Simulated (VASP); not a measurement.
A run of VASP 6.6.1 is set up as follows.

File INCAR:

```
SYSTEM = CdHClO
  PREC = Accurate
  ENCUT = 600
  EDIFF = 1E-6
  ISMEAR = -1
  SIGMA = 0.05
  LREAL = .FALSE.
  LASPH = .TRUE.
  NELM = 80
  ALGO = Normal
  ISIF = 3
  LWAVE = .FALSE.
  LCHARG = .FALSE.
  LDIPOL = .TRUE.
  IDIPOL = 3
  DIPOL = 0.5 0.5 0.510
  GGA = PE
  IBRION = 2
  NSW = 70
  EDIFFG = -0.02
```

The input KPOINTS:

```
Automatic mesh
0
G
  8 8 1
  0 0 0
```

File POSCAR:

```
CdHClO
1.0
    3.6648000000      0.0000000000      0.0000000000
    1.8324000000      3.1738099000      0.0000000000
    0.0000000000      0.0000000000     19.4446093500
Cd Cl O H
1 1 1 1
Direct
    0.0000000000      0.0000000000      0.4980322500
    0.3333333300      0.3333333300      0.4114250800
    0.6666666700      0.6666666700      0.5408018100
    0.6666666700      0.6666666700      0.5885749200
```

Potentials or basis: VASP PAW PBE potentials, release 64 (Cd, Cl, O, H).

Command:

```bash
$ cat potpaw_PBE.64/Cd/POTCAR potpaw_PBE.64/Cl/POTCAR potpaw_PBE.64/O/POTCAR potpaw_PBE.64/H/POTCAR > POTCAR
$ mpirun -np 1 vasp_std > vasp.out
```

Question: Estimate the band gap on the k mesh.

Answer: 2.54 eV, direct.

Question: Estimate the relaxed cell.

Answer: a = 3.727 Å, b = 3.727 Å, c = 19.811 Å, α = 90.00°, β = 90.00°, γ = 60.00°.

Final structure:
```
Cd Cl O H
1.0
     3.72726    0.00000    0.00000
     1.86363    3.22790    0.00000
     0.00000    0.00000   19.81090
Cd Cl O H
1 1 1 1
Direct
  0.00000 0.00000 0.49030
  0.33333 0.33333 0.41339
  0.66667 0.66667 0.54301
  0.66667 0.66667 0.59214
```

Time and hardware: the PBE cell relaxation behind this (4 atoms in its input) took 24 min of wall time on one MPI rank of AMD EPYC 7R43 (Zen 3). The host was shared, so the time is rough.

A closer look at the VASP input:

There is a fault in the input of the VASP run above. ISIF = 3 relaxes the whole cell, including the vector across the vacuum. That length has no physical value to relax to, so the relaxed volume means nothing, and if the vacuum shrinks the periodic images begin to interact. Only the in-plane vectors should relax.

The run was repeated with this line in the INCAR, all else as before:

```
LATTICE_CONSTRAINTS = .TRUE. .TRUE. .FALSE.
```

|  | first run | second run |
| --- | --- | --- |
| length of the vector across the vacuum (Å) | 19.811 | 19.445 |
| relaxed length of the first cell vector (Å) | 3.727 | 3.721 |
| relaxed length of the second cell vector (Å) | 3.727 | 3.721 |
| gap on the k mesh (eV) | 2.54 | 2.55 |

The first run's third vector and volume are artefacts of the relaxation. The in-plane vectors differ by up to 0.006 Å between the runs.

Both runs used VASP 6.6.1, the later one in a build with local bug fixes that don't change this comparison. The second took 8.7 min on one core of an Intel Xeon 6975P-C, on a shared host.
